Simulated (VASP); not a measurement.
# Mg9O8 (a cell with a defect) in VASP: single point with PBE

Aim: the single point of Mg9O8 (a cell with a defect) with PBE.

Everything below comes from runs of VASP 6.6.1. Logs are shortened: lines on timing, memory, paths and dates and some standing lists are left out, and cuts for length are marked.

## 1. The cell of the first run

The cell holds a defect, 17 atoms: a = 5.694 Å, b = 5.694 Å, c = 5.694 Å, α = 60.00°, β = 60.00°, γ = 60.00°.

## 2. Single point, PBE

Contents of INCAR:

```
SYSTEM = Mg9O8
PREC     = Accurate       ! precision mode
ENCUT    = 520            ! plane-wave cutoff, eV
EDIFF    = 1E-6           ! SCF threshold, eV
ISMEAR   = 0              ! smearing method
SIGMA    = 0.05           ! smearing width, eV
LREAL    = Auto         
LASPH    = .True.         ! aspherical terms in the spheres
NELM     = 120            ! most SCF steps
ALGO     = Normal         ! electronic algorithm
ISIF     = 2              ! what is computed and relaxed
LWAVE    = .False.        ! write WAVECAR
LCHARG   = .False.        ! write CHGCAR
GGA      = PE             ! functional
NBANDS   = 83             ! bands
GGA_COMPAT= .False.
```

Contents of KPOINTS:

```
regular mesh
0
Gamma
  2 2 2
  0 0 0
```

Contents of POSCAR:

```
Mg9O8
1.0
    0.0000000000      4.0260000000      4.0260000000
    4.0260000000      0.0000000000      4.0260000000
    4.0260000000      4.0260000000      0.0000000000
Mg O
9 8
Direct
   -0.0108650025      0.0073411575      0.0013843766
    0.1235986090     -0.0417019374      0.4596780924
   -0.0108351962      0.5021874069      0.0013260060
   -0.0112334824      0.5015457029      0.5082076503
    0.4856475410     -0.0112839046      0.0368822653
    0.4862199454     -0.0113848733      0.4893133383
    0.4735238450      0.5081199702      0.0100933929
    0.4862419275      0.5357563338      0.4893002981
    0.7005858172      0.0990560109      0.6011297814
    0.2483426478      0.2696086687      0.2413948087
    0.2672807998      0.2439519374      0.7447177099
    0.2484398907      0.7405551416      0.2413566816
    0.2496862891      0.7400854446      0.7700645802
    0.7145598609      0.2771636860      0.2313348236
    0.7127110035      0.2786705166      0.7782780676
    0.7558884749      0.7478442623      0.2484113264
    0.7126059364      0.7302174615      0.7784983855
```

Potentials or basis: VASP PAW PBE potentials, release 64 (Mg_sv, O).

Started as:

```
cat potpaw_PBE.64/Mg_sv/POTCAR potpaw_PBE.64/O/POTCAR > POTCAR
mpirun -np 1 vasp_std > vasp.out
```

OUTCAR:

```text
SYSTEM = Mg9O8
   PREC = Accurate
   ENCUT = 520
   EDIFF = 1E-6
   ISMEAR = 0
   LREAL = Auto
   LASPH = .True.
   NELM = 120
   ISIF = 2
   GGA = PE

 ion  position               nearest neighbor table
   1  0.989  0.007  0.001-  16 1.99  13 2.01  12 2.01  14 2.02  15 2.02  11 2.08
   2  0.124  0.958  0.460-  13 1.83  12 1.83  10 1.83   9 1.97   5 2.25   8 2.25   6 2.25
   3  0.989  0.502  0.001-  16 1.99  13 2.01  10 2.01  14 2.02  17 2.02  11 2.08
   4  0.989  0.502  0.508-  16 1.98  12 2.01  10 2.01  15 2.02  17 2.02  11 2.08
   5  0.486  0.989  0.037-  16 1.95  12 1.97  10 1.97   9 2.05  11 2.07  17 2.09  15 2.09   2 2.25

   6  0.486  0.989  0.489-  16 1.95  13 1.97  10 1.97   9 2.06  11 2.07  17 2.08  14 2.09   2 2.25

   7  0.474  0.508  0.010-  17 1.86  15 1.86  14 1.86  10 1.87  12 1.87  13 1.87
   8  0.486  0.536  0.489-  16 1.95  13 1.97  12 1.97   9 2.06  11 2.07  15 2.08  14 2.09   2 2.25

   9  0.701  0.099  0.601-  17 1.80  15 1.80  14 1.80   2 1.97  11 2.01   5 2.05   6 2.06   8 2.06

  10  0.248  0.270  0.241-   2 1.83   7 1.87   5 1.97   6 1.97   4 2.01   3 2.01
  11  0.267  0.244  0.745-   9 2.01   5 2.07   6 2.07   8 2.07   1 2.08   3 2.08   4 2.08
  12  0.248  0.741  0.241-   2 1.83   7 1.87   5 1.97   8 1.97   4 2.01   1 2.01
  13  0.250  0.740  0.770-   2 1.83   7 1.87   6 1.97   8 1.97   3 2.01   1 2.01
  14  0.715  0.277  0.231-   9 1.80   7 1.86   3 2.02   1 2.02   8 2.09   6 2.09
  15  0.713  0.279  0.778-   9 1.80   7 1.86   4 2.02   1 2.02   8 2.08   5 2.09
  16  0.756  0.748  0.248-   6 1.95   8 1.95   5 1.95   4 1.98   3 1.99   1 1.99
  17  0.713  0.730  0.778-   9 1.80   7 1.86   4 2.02   3 2.02   6 2.08   5 2.09

  LATTYP: Found a face centered cubic cell.
 ALAT       =     8.0520000000

  Lattice vectors:

 A1 = (   0.0000000000,   4.0260000000,   4.0260000000)
 A2 = (   4.0260000000,   0.0000000000,   4.0260000000)
 A3 = (   4.0260000000,   4.0260000000,   0.0000000000)

Analysis of symmetry for initial positions (statically):
=====================================================================
 Subroutine PRICEL returns:
 Original cell was already a primitive cell.

 Routine SETGRP: Setting up the symmetry group for a
 face centered cubic supercell.

 Subroutine GETGRP returns: Found  1 space group operations
 (whereof  1 operations were pure point group operations)
 out of a pool of 48 trial point group operations.

The static configuration has the point symmetry C_1 .

Analysis of symmetry for dynamics (positions and initial velocities):
=====================================================================
[... 130 lines left out ...]
   ISYM   =      2    0-nonsym 1-usesym 2-fastsym
   POTIM  = 0.5000    time-step for ionic-motion
   TEBEG  =    0.0;   TEEND  =   0.0 temperature during run
   PSTRESS=    0.0 pullay stress
   NELECT =     138.0000    total number of electrons
   NUPDOWN=      -1.0000    fix difference up-down
   EMIN   =  10.00;   EMAX   =-10.00  energy-range for DOS
   EFERMI =   0.00;   METHOD = LEGACY
   ISMEAR =     0;   SIGMA  =   0.05  broadening in eV -4-tet -1-fermi 0-gaus
   EFERMI_NEDOS =   21; number of points for ismear=-14 and -15
   IALGO  =     38    algorithm
   IMIX   =      4    mixing-type and parameters
     AMIX     =   0.40;   BMIX     =  1.00
     AMIX_MAG =   1.60;   BMIX_MAG =  1.00
  volume/ion in A,a.u.               =       7.68        51.81
  Fermi-wavevector in a.u.,A,eV,Ry     =   1.667826  3.151734 37.846561  2.781644
  Thomas-Fermi vector in A             =   2.753780
   LORBIT       =      0    0 simple, 1 ext, 2 COOP (PROOUT), +10 PAW based schemes
   GGA     = PE    functional components
   LHFCALC =     F    Hartree Fock is set to
   AEXX    =    0.0000 exact exchange contribution
   IVDW    =     0    specifies the selected vdW correction
   LEPSILON=     F    determine dielectric tensor
   LRPA    =     F    only Hartree local field effects (RPA)
 non-spin polarized calculation
 Gauss-broadening in eV      SIGMA  =   0.05
  energy-cutoff  :      520.00
  volume of cell :      130.51
 maximum number of plane-waves:      3527
   NGX = 21   NGY = 21   NGZ = 21

 number of electron     138.0000091 magnetization

 Free energy of the ion-electron system (eV)
  ---------------------------------------------------
  ext. energy  EPLUGINS =         0.00000000
  ---------------------------------------------------
  free energy    TOTEN  =       -74.00494909 eV

  energy without entropy =      -73.99530822  energy(sigma->0) =      -74.00012866

 E-fermi :  11.8234     XC(G=0): -12.5000

 val. band max:       11.8084821655   @ k =   0.5000   0.5000   0.0000
 cond. band min:      12.1058446899   @ k =   0.0000   0.0000   0.5000
 fundamental gap:      0.2973625244
 Fermi energy:        11.8234228083

 k-point     1 :       0.0000    0.0000    0.0000
  band No.  band energies     occupation
      1     -68.1762      2.00000
      2     -68.1151      2.00000
      3     -68.1078      2.00000
      4     -67.9461      2.00000
      5     -67.1903      2.00000
      6     -67.1831      2.00000
[... 661 lines left out ...]
     80      16.9956      0.00000
     81      17.1555      0.00000
 [bands above 81 left out]

------------------------ aborting loop because EDIFF is reached ----------------------------------------

  FORCE on cell =-STRESS in cart. coord.  units (eV):
  Direction    XX          YY          ZZ          XY          YZ          ZX
  --------------------------------------------------------------------------------------
  -------------------------------------------------------------------------------------
  Total       69.4842143     69.1519296     69.5141866     -3.7334641      3.7244212     -3.7287317
  in kB      852.9929191    848.9137693    853.3608608    -45.8322575     45.7212466    -45.7741625
  external PRESSURE =     851.7558497 kB  Pullay stress =       0.0000000 kB

 VOLUME and BASIS-vectors are now :
 -----------------------------------------------------------------------------
  energy-cutoff  :      520.00
  volume of cell :      130.51
      direct lattice vectors                 reciprocal lattice vectors
     0.000000000  4.026000000  4.026000000    -0.124192747  0.124192747  0.124192747
     4.026000000  0.000000000  4.026000000     0.124192747 -0.124192747  0.124192747
     4.026000000  4.026000000  0.000000000     0.124192747  0.124192747 -0.124192747

 POSITION                                       TOTAL-FORCE (eV/Angst)
 -----------------------------------------------------------------------------------
      0.03513      3.98783      4.01181        -0.000409      0.000664      0.000251
      5.70877      2.34827      4.35572        -0.001756      0.003703      0.003111
      2.02715      3.98772      6.00418        -0.000486     -0.001329     -0.001752
      4.06527      6.02682      6.00000         0.002535      0.003316     -0.001141
      4.12906      2.10371      5.93579        -0.011636     -0.000091      0.009898
      5.95014      3.92750      5.93769         0.002051      0.013318      0.009982
[... 9 lines left out ...]
      4.01093      4.04331      6.05403        -0.008924      0.001804      0.009725
      6.07409      6.00319      5.80881        -0.003000      0.014282      0.003122
 -----------------------------------------------------------------------------------
    total drift:                               -0.003612      0.000832      0.005189

  FREE ENERGIE OF THE ION-ELECTRON SYSTEM (eV)
  ---------------------------------------------------
  free  energy   TOTEN  =       -74.0049490907 eV

  energy  without entropy=      -73.9953082218  energy(sigma->0) =      -74.00012866
```

OSZICAR:

```text
N       E                     dE             d eps       ncg     rms          rms(c)
DAV:   1     0.205065050033E+04    0.20507E+04   -0.90820E+04  1328   0.212E+03
DAV:   2     0.115910553896E+03   -0.19347E+04   -0.18861E+04  1422   0.698E+02
DAV:   3    -0.613436617775E+02   -0.17725E+03   -0.17522E+03  1800   0.189E+02
DAV:   4    -0.867358455573E+02   -0.25392E+02   -0.25081E+02  1938   0.543E+01
DAV:   5    -0.894403114360E+02   -0.27045E+01   -0.27020E+01  1696   0.133E+01    0.250E+01
DAV:   6    -0.740548761132E+02    0.15385E+02   -0.49506E+01  1503   0.265E+01    0.784E+00
DAV:   7    -0.741199514569E+02   -0.65075E-01   -0.55784E+00  1776   0.807E+00    0.443E+00
DAV:   8    -0.740253675769E+02    0.94584E-01   -0.58650E-01  1653   0.425E+00    0.124E+00
DAV:   9    -0.740024042175E+02    0.22963E-01   -0.11389E-01  1672   0.171E+00    0.266E-01
DAV:  10    -0.740045061821E+02   -0.21020E-02   -0.16819E-02  1677   0.536E-01    0.199E-01
DAV:  11    -0.740048881467E+02   -0.38196E-03   -0.10960E-03  1768   0.180E-01    0.948E-02
DAV:  12    -0.740049462607E+02   -0.58114E-04   -0.22933E-04  1752   0.755E-02    0.389E-02
DAV:  13    -0.740049505361E+02   -0.42753E-05   -0.53203E-05  1680   0.443E-02    0.147E-02
DAV:  14    -0.740049492518E+02    0.12843E-05   -0.95318E-06  1600   0.178E-02    0.340E-03
DAV:  15    -0.740049490907E+02    0.16105E-06   -0.20116E-06  1168   0.589E-03
   1 F= -.74004949E+02 E0= -.74000129E+02  d E =-.964087E-02
```

It took 3 min on 1 thread of Intel Xeon Platinum 8488C (Sapphire Rapids), shared host; peak memory 0.27 GiB.

Results:

```yaml
Free_energy: -74.0049 eV
Largest_force: 0.038 eV/Å
Band_gap_on_the_k_mesh: zero (bands 69 and 70 overlap by 0.15 eV)
```

Forces in eV/Å, atoms in the order of the input:
```
Mg   0.000  0.001  0.000
Mg  -0.002  0.004  0.003
Mg   0.000 -0.001 -0.002
Mg   0.003  0.003 -0.001
Mg  -0.012  0.000  0.010
Mg   0.002  0.013  0.010
Mg   0.005 -0.008 -0.004
Mg  -0.010  0.013  0.001
Mg   0.022 -0.021 -0.024
O   -0.006 -0.005 -0.006
O    0.012 -0.016 -0.011
O    0.004 -0.008  0.007
O    0.009  0.003 -0.006
O   -0.015 -0.014  0.008
O    0.000  0.020  0.002
O   -0.009  0.002  0.010
O   -0.003  0.014  0.003
```

Caveat: the k points lie up to 0.68 Å⁻¹ apart; the cutoff is under 1.25 times the usual one of these potentials, so pressure, stress and relaxed cells hold a basis-set (Pulay) error.

The gap in the log of VASP goes by the Fermi energy; the results here count the filled bands.

Follow-up:

There is a fault in the input of the VASP run above. ENCUT = 520 eV leaves little margin over the default cutoff (ENMAX) of the Mg_sv potential. An incomplete basis shows most in the stress, where it acts as a false pressure (Pulay stress), and so also in a relaxed cell. The usual choice for stresses is about 1.3 times the largest ENMAX.

The run was repeated with this line in the INCAR, all else as before:

```
ENCUT = 650
```

|  | first run | second run |
| --- | --- | --- |
| pressure (GPa) | 85.18 | 86.79 |
| largest force on an atom (eV/Å) | 0.038 | 0.038 |

With the change the pressure rises by 1.61 GPa. As far as this setting goes, the second run's values are the better ones. The other settings and the input cell are as before, and weren't tested.

Both runs used VASP 6.6.1, the later one in a build with local bug fixes that don't change this comparison. The second took 195 s on one core of an Intel Xeon 6975P-C, on a shared host.
